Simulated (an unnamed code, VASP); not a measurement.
# Ni (Ni(100) film of 2 layers): VASP beside the unnamed code, part 2 of 3

One calculation is typed for both programs; each brings its own data sets. How far apart do they land? Of the first pair: The structure shown is the start of the unnamed-code relaxation below; VASP solves that cell, so the two are compared at the walk's first step.

VASP 6.6.1 and the unnamed code.

So far: Starting point; the unnamed code: relaxation, PBEsol.

## (3) VASP: single point, PBEsol, start cell, pair 1

Level of this step: PBEsol, spin-polarised from a ferromagnetic start; plane waves and PAW (Ni) (VASP).

The same cell, functional, mesh and smearing now go to VASP, with its own data sets.

Lines of VASP's logs that name or quote its potential files are left out.

INCAR reads:

```
SYSTEM = Ni
PREC = Accurate
ENCUT = 520
EDIFF = 1E-06
NELM = 200
ISMEAR = 0
SIGMA = 0.1
LREAL = .FALSE.
ALGO = Normal
GGA = PS
NBANDS = 18
ISPIN = 2
MAGMOM = 0.73 0.73
LASPH = .TRUE.
LMAXMIX = 4
LORBIT = 11
LWAVE = .FALSE.
LCHARG = .FALSE.
ISIF = 2
LDIPOL = .TRUE.
IDIPOL = 3
DIPOL = 0.5 0.5 0.234
LVHAR = .TRUE.
GGA_COMPAT = .FALSE.
NELMDL = -8
KPAR = 2
```

POSCAR reads:

```
Ni
1.0
    2.4890200000      0.0000000000      0.0000000000
    0.0000000000      2.4890200000      0.0000000000
    0.0000000000      0.0000000000     27.3200000000
Ni
2
Direct
    0.0000000000      0.0000000000      0.2013177160
    0.5000000000      0.5000000000      0.2657393851
```

KPOINTS reads:

```
Automatic mesh
0
Gamma
8 8 1
0 0 0
```

Potentials, in the order of the species: Ni (PBE family, release 64).

Launch:

```bash
> mpirun -np 2 vasp_std
```

Numbers of over 12 decimals in the logs are rounded to 6 here.

Log:

```text
[banner, memory and clock lines left out]
running    2 mpi-ranks, on    1 nodes
 distrk:  each k-point on    1 cores,    2 groups
 distr:  one band on    1 cores,    1 groups

 POSCAR found type information on POSCAR Ni
 POSCAR found :  1 types and       2 ions
|                                                                             |
|               ----> ADVICE to this user running VASP <----                  |
|                                                                             |
|     You enforced a specific xc type in the INCAR file but a different       |
|     [... a line on the potential file left out ...]
|     I HOPE YOU KNOW WHAT YOU ARE DOING!                                     |
|                                                                             |

 LDA part: xc-table for (Slater+PW92), standard interpolation
 POSCAR, INCAR and KPOINTS ok, starting setup
 FFT: planning ... GRIDC
 FFT: planning ... GRID_SOFT
 FFT: planning ... GRID
 WAVECAR not read
 entering main loop
       N       E                     dE             d eps       ncg     rms          rms(c)
DAV:   1     0.106178652634E+03    0.10618E+03   -0.74903E+03  1080   0.879E+02
DAV:   2    -0.804188750672E+01   -0.11422E+03   -0.10859E+03  1160   0.213E+02
DAV:   3    -0.119563387588E+02   -0.39145E+01   -0.38695E+01  1228   0.527E+01
DAV:   4    -0.120056331279E+02   -0.49294E-01   -0.49280E-01  1526   0.648E+00
DAV:   5    -0.120061424734E+02   -0.50935E-03   -0.50933E-03  1474   0.456E-01
DAV:   6    -0.120061555736E+02   -0.13100E-04   -0.13100E-04  1468   0.583E-02
DAV:   7    -0.120061559520E+02   -0.37841E-06   -0.37863E-06  1306   0.856E-03
DAV:   8    -0.120061559776E+02   -0.25619E-07   -0.25378E-07   896   0.203E-03    0.123E+01
DAV:   9    -0.115547164762E+02    0.45144E+00   -0.20384E+01  1320   0.683E+01    0.115E+01
DAV:  10    -0.102242970293E+02    0.13304E+01   -0.51326E+00  1328   0.299E+01    0.207E+00
DAV:  11    -0.101980056355E+02    0.26291E-01   -0.18509E-01  1228   0.319E+00    0.125E+00
DAV:  12    -0.101875782329E+02    0.10427E-01   -0.16473E-02  1420   0.139E+00    0.478E-01
DAV:  13    -0.101823894225E+02    0.51888E-02   -0.45300E-03  1262   0.806E-01    0.140E-01
DAV:  14    -0.101819333609E+02    0.45606E-03   -0.12317E-03  1156   0.209E-01    0.525E-02
[...]
DAV:  25    -0.101871082488E+02   -0.40536E-04   -0.13957E-06   970   0.247E-03    0.801E-04
DAV:  26    -0.101871300628E+02   -0.21814E-04   -0.57384E-07   956   0.144E-03    0.494E-04
DAV:  27    -0.101871439895E+02   -0.13927E-04   -0.36688E-07   928   0.104E-03    0.303E-04
DAV:  28    -0.101871550196E+02   -0.11030E-04   -0.16432E-07   918   0.785E-04    0.190E-04
DAV:  29    -0.101871606077E+02   -0.55882E-05   -0.38778E-08   934   0.400E-04    0.142E-04
DAV:  30    -0.101871641225E+02   -0.35147E-05   -0.12844E-08   928   0.242E-04    0.110E-04
DAV:  31    -0.101871668688E+02   -0.27463E-05   -0.26086E-08   938   0.258E-04    0.619E-05
DAV:  32    -0.101871676318E+02   -0.76307E-06   -0.84272E-09   932   0.172E-04
   1 F= -.10187168E+02 E0= -.10178224E+02  d E =-.178874E-01  mag=     1.4368
```

OUTCAR, selected parts (step 3):

```text
ion  position               nearest neighbor table
   1  0.000  0.000  0.201-   2 2.49   2 2.49   2 2.49   2 2.49
   2  0.500  0.500  0.266-   1 2.49   1 2.49   1 2.49   1 2.49

  LATTYP: Found a simple tetragonal cell.
 ALAT       =     2.4890200000
 C/A-ratio  =    10.9762075034

 Subroutine GETGRP returns: Found 16 space group operations
 (whereof  8 operations were pure point group operations)

The static configuration has the point symmetry C_4v.
 The point group associated with its full space group is D_4h.

 Found     15 irreducible k-points:

   k-points           NKPTS =     15   k-points in BZ     NKDIM =     15   number of bands    NBANDS=     18

   dimension x,y,z NGX =    20 NGY =   20 NGZ =  210
   dimension x,y,z NGXF=    40 NGYF=   40 NGZF=  420

   ENCUT  =  520.0 eV  38.22 Ry    6.18 a.u.   4.63  4.63 50.80*2*pi/ulx,y,z

   NELECT =      20.0000    total number of electrons

 k-points in reciprocal lattice and weights: Automatic mesh
   0.00000000  0.00000000  0.00000000       0.016
   0.12500000  0.00000000  0.00000000       0.062
   0.25000000  0.00000000  0.00000000       0.062
   0.37500000  0.00000000  0.00000000       0.062
   0.50000000  0.00000000  0.00000000       0.031
   0.12500000  0.12500000  0.00000000       0.062
   0.25000000  0.12500000  0.00000000       0.125
   0.37500000  0.12500000  0.00000000       0.125
   0.50000000  0.12500000  0.00000000       0.062
[...]
0.50000000  0.37500000  0.00000000       0.062
   0.50000000  0.50000000  0.00000000       0.016

 dipolmoment           0.000000      0.000000     -0.000001 electrons x Angstroem

 average (electrostatic) potential at core
       1 -93.9557       2 -93.9557

 E-fermi :  -3.2093

 spin component 1
 k-point     1 :       0.0000    0.0000    0.0000
  band No.  band energies     occupation
    ...
      8      -4.3383      1.00000
      9      -4.0863      1.00000
     10      -3.8126      1.00000
     11      -3.8126      1.00000
     12      -3.7313      1.00000
     13      -1.7400      0.00000
     14       1.6422      0.00000
     15       1.8106      0.00000
     16       2.1890      0.00000
     17       2.4833      0.00000
    ...

 k-point     2 :       0.1250    0.0000    0.0000
  band No.  band energies     occupation
    ...
      8      -4.2544      1.00000
      9      -4.2003      1.00000
     10      -3.8763      1.00000
     11      -3.8243      1.00000
     12      -3.7579      1.00000
     13      -1.0398      0.00000
     14       2.0083      0.00000
     15       2.1961      0.00000
     16       2.5802      0.00000
     17       2.8543      0.00000
    ...

 k-point     3 :       0.2500    0.0000    0.0000
  band No.  band energies     occupation
    ...
      7      -4.7992      1.00000
      8      -4.5540      1.00000
      9      -4.3049      1.00000
     10      -3.9858      1.00000
     11      -3.7393      1.00000
     12      -2.9884      0.00089
     13       0.4461      0.00000
     14       3.0985      0.00000
     15       3.3453      0.00000
     16       3.7422      0.00000
    ...

 k-point     4 :       0.3750    0.0000    0.0000
  band No.  band energies     occupation
    ...
      7      -4.8408      1.00000
      8      -4.8098      1.00000
      9      -4.0106      1.00000
     10      -3.7992      1.00000
     11      -3.7874      1.00000
     12      -1.6889      0.00000
     13       2.0086      0.00000
     14       2.2224      0.00000
     15       4.9826      0.00000
     16       5.1538      0.00000
    ...

 k-point     5 :       0.5000    0.0000    0.0000
  band No.  band energies     occupation
    ...
      6      -4.9198      1.00000
      7      -4.5927      1.00000
      8      -4.5927      1.00000
      9      -3.9106      1.00000
     10      -3.9106      1.00000
     11      -2.1271      0.00000
     12      -2.1271      0.00000
     13       1.5619      0.00000
     14       1.5620      0.00000
     15       5.7546      0.00000
    ...

 k-point     6 :       0.1250    0.1250    0.0000
  band No.  band energies     occupation
    ...
      8      -4.5460      1.00000
      9      -4.0763      1.00000
     10      -4.0338      1.00000
     11      -3.8569      1.00000
     12      -3.3923      0.99516
     13      -0.4683      0.00000
     14       2.3752      0.00000
     15       2.5807      0.00000
     16       2.9704      0.00000
     17       3.2261      0.00000
    ...

  Total       -3.3728408     -3.3728408     -1.8252599      0.0000000      0.0000000      0.0000000
  in kB      -31.9277970    -31.9277970    -17.2781734      0.0000000      0.0000000      0.0000000
  external PRESSURE =     -27.0445892 kB  Pullay stress =       0.0000000 kB

  energy-cutoff  :      520.00
  volume of cell :      169.25
      direct lattice vectors                 reciprocal lattice vectors
     2.489020000  0.000000000  0.000000000     0.401764550  0.000000000  0.000000000
     0.000000000  2.489020000  0.000000000     0.000000000  0.401764550  0.000000000
     0.000000000  0.000000000 27.320000000     0.000000000  0.000000000  0.036603221

 POSITION                                       TOTAL-FORCE (eV/Angst)
 -----------------------------------------------------------------------------------
      0.00000      0.00000      5.50000        -0.000000     -0.000000      1.037652
      1.24451      1.24451      7.26000         0.000000      0.000000     -1.037652
 -----------------------------------------------------------------------------------
    total drift:                               -0.000000      0.000000     -0.000217

  FREE ENERGIE OF THE ION-ELECTRON SYSTEM (eV)
  ---------------------------------------------------
  free  energy   TOTEN  =       -10.1871676318 eV

  energy  without entropy=      -10.1692801987  energy(sigma->0) =      -10.17822392

 vacuum level on the upper side and lower side of the slab         1.894         1.894

 total charge
# of ion       s       p       d       tot
------------------------------------------
    1        0.464   0.339   8.309   9.112
    2        0.464   0.339   8.309   9.112
--------------------------------------------------
tot          0.929   0.677  16.617  18.223

 magnetization (x)
# of ion       s       p       d       tot
------------------------------------------
    1       -0.007  -0.020   0.772   0.745
    2       -0.007  -0.020   0.772   0.745
--------------------------------------------------
tot         -0.013  -0.039   1.543   1.490

[... 6 further parts left out ...]
```

The run ends at a pressure of -2.70 GPa, with forces up to 1.0 eV/Å.

## (4) Comparison

Known differences besides the potentials themselves: VASP starts from the moments at which the unnamed code ended; the unnamed code cuts the interaction across the vacuum, VASP repeats the sheet with a dipole correction; the data sets hold 36 valence electrons in the unnamed code (on its default PAW (the set named soft_2) files) and 20 in VASP; the cutoff is 420 eV in the unnamed code and 520 eV in VASP; the unnamed code makes its cores anew for this functional, VASP keeps those of its PBE data sets. Total energies have different zeros and are not compared.

Forces (eV/Å; atoms numbered as in POSCAR):

```
atom       unnamed x, y, z          VASP x, y, z
 Ni1   0.000, 0.000, 1.057   0.000, 0.000, 1.038
 Ni2  0.000, 0.000, -1.057  0.000, 0.000, -1.038
```

The forces differ by 11 meV/Å r.m.s., which is 1.9 % of the r.m.s. force of 0.599 eV/Å (both taken over all components). Moments aren't recorded for both runs of this pair, so they may hold unlike magnetic states. With vacuum in the cell, a pressure given here is an average over mostly empty space and none of the material.

## (5) the unnamed code: relaxation, PBEsol

This run makes the geometry at which the two programs are then compared.

The structure compared here is the end of the unnamed-code relaxation.

input.yaml reads:

```yaml
crystal:
  lattice:
    - [2.3517682709, 0.0, 0.0]
    - [0.0, 2.3517682709, 0.0]
    - [0.0, 0.0, 27.3200001408]
  atoms:
    - { symbol: Ni, position: [0.0, 0.0, 0.2022373749], spin: 0.81 }
    - { symbol: Ni, position: [0.5, 0.5, 0.2648197237], spin: 0.81 }
  periodic: [true, true, false]
kpoints:
  mp_grid: { grid: [12, 12, 1] }
hamiltonian:
  xc: pbesol
scf:
  occupations: { method: gaussian, width: 0.1 }
output:
  forces: true
  stress: true
  eigenvalues: true
  populations: true
  write_density: true
  write_potential: true
  elf: true
  volumetric_format: npy
magnetization:
  spin_polarized: true
relax:
  adjacent_minimum: "off"
  f_tol: 0.005
  max_steps: 80
  cell: { stress_2d_tol: 0.02 }
```

Launch:

```bash
> dft run input.yaml --threads 4 --pin off --max-ram 16384MiB --backend cpu --events-out ev --progress --plain --runs-dir out
```

Log:

```text
[...]
Crystal: 2 atoms, lattice volume = 151.102 Å³
Basis set: ecut = 420 eV, 2927 PW (Γ), exchange–correlation on 32×32×384 points (8 copies of the dense FFT grid, shifted against one another)
Bands: 23, of which v1, the nominal top of the filled ones, is band 18 counted from 1 (17 counted from 0)
Symmetry: 16 space group operations
[...]
cell:  # Å, volume = 151.0348 Å³
    - [2.351247, 0, 0.0]
    - [0, 2.351247, 0.0]
    - [0.0, 0.0, 27.3200001408]
  atoms:
    - { symbol: Ni, position: [0.0, 0.0, 0.202243] }
    - { symbol: Ni, position: [0.500000, 0.500000, 0.264814] }
--- Löwdin populations: 2 sites ---
  site symbol       q [e]    m [muB]
     0     Ni     17.7929     0.7138
     1     Ni     17.7929     0.7138
  spilling = 0.011508 (of n_electrons = 36.000000)
[key lines of the parts left out:]
SCF converged after 9 iterations
Magnetization: 1.3643 μB (18.6822 up, 17.3178 down)
Free energy (F): -11608.065827 eV
Fermi energy:    -5.285463 eV
P = ½ c Tr σ = -0.0004 N/m
```

Run time: 18 s. Hardware: 4 threads of Arm Neoverse V1, shared host; peak memory 0.54 GiB.

## (6) VASP: single point, PBEsol, relaxed cell, pair 2

The same cell, functional, mesh and smearing now go to VASP, with its own data sets.

Edit INCAR of step 3 so:

```diff
@@ -12,3 +12,3 @@
 ISPIN = 2
-MAGMOM = 0.73 0.73
+MAGMOM = 0.72 0.72
 LASPH = .TRUE.
```

POSCAR reads:

```
Ni
1.0
    2.3512468252      0.0000000000      0.0000000000
    0.0000000000      2.3512468252      0.0000000000
    0.0000000000      0.0000000000     27.3200001408
Ni
2
Direct
    0.0000000000      0.0000000000      0.2022433669
    0.5000000000      0.5000000000      0.2648137317
```

KPOINTS reads:

```
Automatic mesh
0
Gamma
12 12 1
0 0 0
```

Launch:

```bash
> mpirun -np 2 vasp_std
```

Log:

```text
[banner, memory and clock lines left out]
running    2 mpi-ranks, on    1 nodes
[...]
[... a notice as in an earlier step ...]

 LDA part: xc-table for (Slater+PW92), standard interpolation
 POSCAR, INCAR and KPOINTS ok, starting setup
[...]
entering main loop
       N       E                     dE             d eps       ncg     rms          rms(c)
DAV:   1     0.109448862465E+03    0.10945E+03   -0.76253E+03  2016   0.897E+02
DAV:   2    -0.783164466785E+01   -0.11728E+03   -0.11175E+03  2182   0.218E+02
DAV:   3    -0.122487272145E+02   -0.44171E+01   -0.43713E+01  2360   0.569E+01
DAV:   4    -0.123042642081E+02   -0.55537E-01   -0.55527E-01  2756   0.707E+00
[...]
DAV:  30    -0.104164218380E+02   -0.14541E-05   -0.13069E-08  1716   0.425E-04    0.138E-04
DAV:  31    -0.104164228857E+02   -0.10477E-05   -0.68282E-09  1686   0.238E-04    0.609E-05
DAV:  32    -0.104164231575E+02   -0.27178E-06   -0.37305E-09  1698   0.163E-04
   1 F= -.10416423E+02 E0= -.10408156E+02  d E =-.165348E-01  mag=     1.3473
```

Parts of OUTCAR (step 6):

```text
  Total        0.0162314      0.0162314      0.0179250      0.0000000      0.0000000      0.0000000
  in kB        0.1721830      0.1721830      0.1901489      0.0000000      0.0000000      0.0000000
  external PRESSURE =       0.1781716 kB  Pullay stress =       0.0000000 kB

 POSITION                                       TOTAL-FORCE (eV/Angst)
 -----------------------------------------------------------------------------------
      0.00000      0.00000      5.52529         0.000000     -0.000000     -0.012049
      1.17562      1.17562      7.23471        -0.000000      0.000000      0.012049
 -----------------------------------------------------------------------------------
    total drift:                                0.000000      0.000000      0.000099

  FREE ENERGIE OF THE ION-ELECTRON SYSTEM (eV)
  ---------------------------------------------------
  free  energy   TOTEN  =       -10.4164231575 eV

  energy  without entropy=      -10.3998883671  energy(sigma->0) =      -10.40815576

 magnetization (x)
# of ion       s       p       d       tot
------------------------------------------
    1       -0.003  -0.019   0.707   0.686
    2       -0.003  -0.019   0.707   0.686
--------------------------------------------------
tot         -0.006  -0.037   1.415   1.371

[... 3 further parts left out ...]
[key lines of the parts left out:]
E-fermi :  -3.1475
```

The run ends at a pressure of 0.02 GPa, with forces up to 0.012 eV/Å.

## (7) Side by side

What differs besides the data sets and the points named for the pairs above, as far as they apply: the data sets hold 36 valence electrons in the unnamed code (on its default PAW (the set named soft_2) files) and 20 in VASP; site moments are counted in spheres of each program's own size. Total energies have different zeros and are not compared.

The two programs side by side:

```
          quantity  unnamed  VASP  difference
 total moment (μB)    1.36  1.35       +0.02
moment on Ni1 (μB)    0.72  0.69       +0.03
moment on Ni2 (μB)    0.72  0.69       +0.03
```

At this near-relaxed geometry the largest component of a force difference is 12 meV/Å. With vacuum in the cell, a pressure given here is an average over mostly empty space and none of the material.

(Continued in part 3 of 3.)

[Lines on the potential files, build, host, timing and source positions are cut from VASP's logs without a mark.]

[Logs are printed without paths, hosts, clocks, repeated set-up lines and the standing remarks that a program may print on its own settings, such as how far it seeks lower states.]

[Hosts, paths, dates, database ids (printed as entryN), source tags and the programs' standing remarks are cut or masked in the printed files.]
